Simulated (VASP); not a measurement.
GeB4P:

```xyz
6
Lattice="0.0000 3.3556 3.3556 3.3556 0.0000 3.3556 3.3556 3.3556 0.0000" Properties=species:S:1:pos:R:3 pbc="T T T"
Ge    0.0000    0.0000    0.0000
B     2.5174    4.1939    4.1939
B     2.5174    2.5174    2.5174
B     4.1939    2.5174    4.1939
B     4.1939    4.1939    2.5174
P     5.0334    5.0334    5.0334
```

- Program: VASP 6.6.1
- Task: relaxation of cell and atoms
- Functional: PBE
- Potentials or basis: VASP PAW PBE potentials, release 64 (Ge_d, B, P)
- Cutoff: 600 eV
- k mesh: 4 × 4 × 4
- Occupations: gaussian, width 0.1 eV
- Spin: no spin polarisation

At the start: pressure -21.4 GPa; volume 12.60 Å³/atom.

Task: How do energy, volume and symmetry change on relaxing?

Result: Over 27 steps the energy falls by 291.8 meV/atom and the volume is 10.49 Å³/atom (-16.8 %); space group F-43m (No. 216, to 0.05 Å).

Step by step:
| step | energy change (eV) | largest force (eV/Å) | pressure (GPa) | volume (Å³) |
| --- | --- | --- | --- | --- |
| 1 | 0.0000 | 0.0403 | -21.40 | 75.57 |
| 2 | -1.5360 | 0.0587 | -2.90 | 58.62 |
| 3 | -1.5472 | 0.0821 | -0.14 | 57.43 |
| 4 | -1.5466 | 0.0878 | 0.73 | 57.10 |
| 5 | -1.5487 | 0.0930 | -0.33 | 57.46 |
| 6 | -1.5489 | 0.0949 | -0.52 | 57.57 |
| 7 | -1.5511 | 0.1080 | -0.51 | 57.56 |
| 8 | -1.5592 | 0.1379 | -0.41 | 57.54 |
| 9 | -1.5790 | 0.1570 | 0.18 | 57.48 |
| 10 | -1.6103 | 0.0863 | 2.52 | 57.38 |
| 11 | -1.5736 | 0.6820 | 12.00 | 57.18 |
| 12 | -1.6137 | 0.0547 | 3.08 | 57.36 |
| 13 | -1.6167 | 0.0834 | 3.83 | 57.34 |
| 14 | -1.6414 | 0.0656 | 6.49 | 57.26 |
| 15 | -1.6320 | 0.2143 | 4.54 | 57.30 |
| 16 | -1.6421 | 0.0483 | 5.87 | 57.27 |
| 17 | -1.6645 | 0.1254 | 4.10 | 57.99 |
| 18 | -1.6874 | 0.2987 | -0.05 | 59.83 |
| 19 | -1.6935 | 0.2630 | -0.06 | 59.98 |
| 20 | -1.7092 | 0.2224 | 0.28 | 60.44 |
| 21 | -1.7399 | 0.1133 | 1.26 | 61.37 |
| 22 | -1.6275 | 1.4544 | 4.98 | 63.25 |
| 23 | -1.7439 | 0.0035 | 1.62 | 61.59 |
| 24 | -1.7446 | 0.0869 | 1.87 | 61.74 |
| 25 | -1.7495 | 0.1044 | 0.71 | 62.72 |
| 26 | -1.7496 | 0.1094 | 0.50 | 62.87 |
| 27 | -1.7506 | 0.0086 | -0.07 | 62.91 |

Final structure:
```cif
data_structure
_symmetry_space_group_name_H-M 'P 1'
_symmetry_Int_Tables_number 1
_cell_length_a 4.4642
_cell_length_b 4.4642
_cell_length_c 4.4642
_cell_angle_alpha 60.000
_cell_angle_beta 60.000
_cell_angle_gamma 60.000
_cell_volume 62.91
loop_
_atom_site_label
_atom_site_type_symbol
_atom_site_fract_x
_atom_site_fract_y
_atom_site_fract_z
_atom_site_occupancy
Ge1 Ge 0.00000 0.00000 0.00000 1
B1 B 0.95183 0.34939 0.34939 1
B2 B 0.34939 0.34939 0.34939 1
B3 B 0.34939 0.95183 0.34939 1
B4 B 0.34939 0.34939 0.95183 1
P1 P 0.75000 0.75000 0.75000 1
```

Caveat: the k points lie up to 0.43 Å⁻¹ apart in the final cell; the volume moved by over 15 % at a fixed basis, so the end points are rough.

Run time: the PBE cell relaxation behind this (6 atoms in its input) needed 7.6 min (wall time) on one MPI rank of AMD EPYC 7R43 (Zen 3). Launch command: `mpirun -np 1 vasp_std > vasp.out`. The host was shared with other jobs, which can slow a run.

Refining the calculation:

The output of the VASP run above holds a warning:

```
Your highest band is occupied at some k-points! Unless you are
performing a calculation for an insulator or semiconductor, without
unoccupied bands, you have included TOO FEW BANDS!! Please increase
the parameter NBANDS in file INCAR to ensure that the highest band
is unoccupied at all k-points. It is always recommended to include
a few unoccupied bands to accelerate the convergence of
molecular-dynamics runs (even for insulators or semiconductors),
since the presence of unoccupied bands improves wavefunction
prediction and helps to suppress 'band-crossings'.
```

With 19 bands the highest one wasn't always empty. A run without an empty band can't tell whether further states should be occupied, and if they should, its results are off.

The run was repeated with this line in the INCAR, and nothing else changed:

```
NBANDS = 27
```

The warning no longer appears.

|  | first run | second run |
| --- | --- | --- |
| energy per atom, σ → 0 (eV) | -4.5275 | -4.5337 |
| relaxed volume per atom (Å³) | 10.49 | 10.44 |
| relaxed length of the first cell vector (Å) | 4.464 | 4.458 |

With the change the energy per atom falls by 0.0062 eV. As far as this setting goes, the second run's values are the better ones. But the second run ends far from its input cell, whose plane waves it kept, so it should be relaxed again from there. The other settings and the input cell are as before, and weren't tested.

Both runs used VASP 6.6.1, the later one in a build with local bug fixes that don't change this comparison. The second took 239 s on one core of an Intel Xeon 6975P-C, on a shared host.
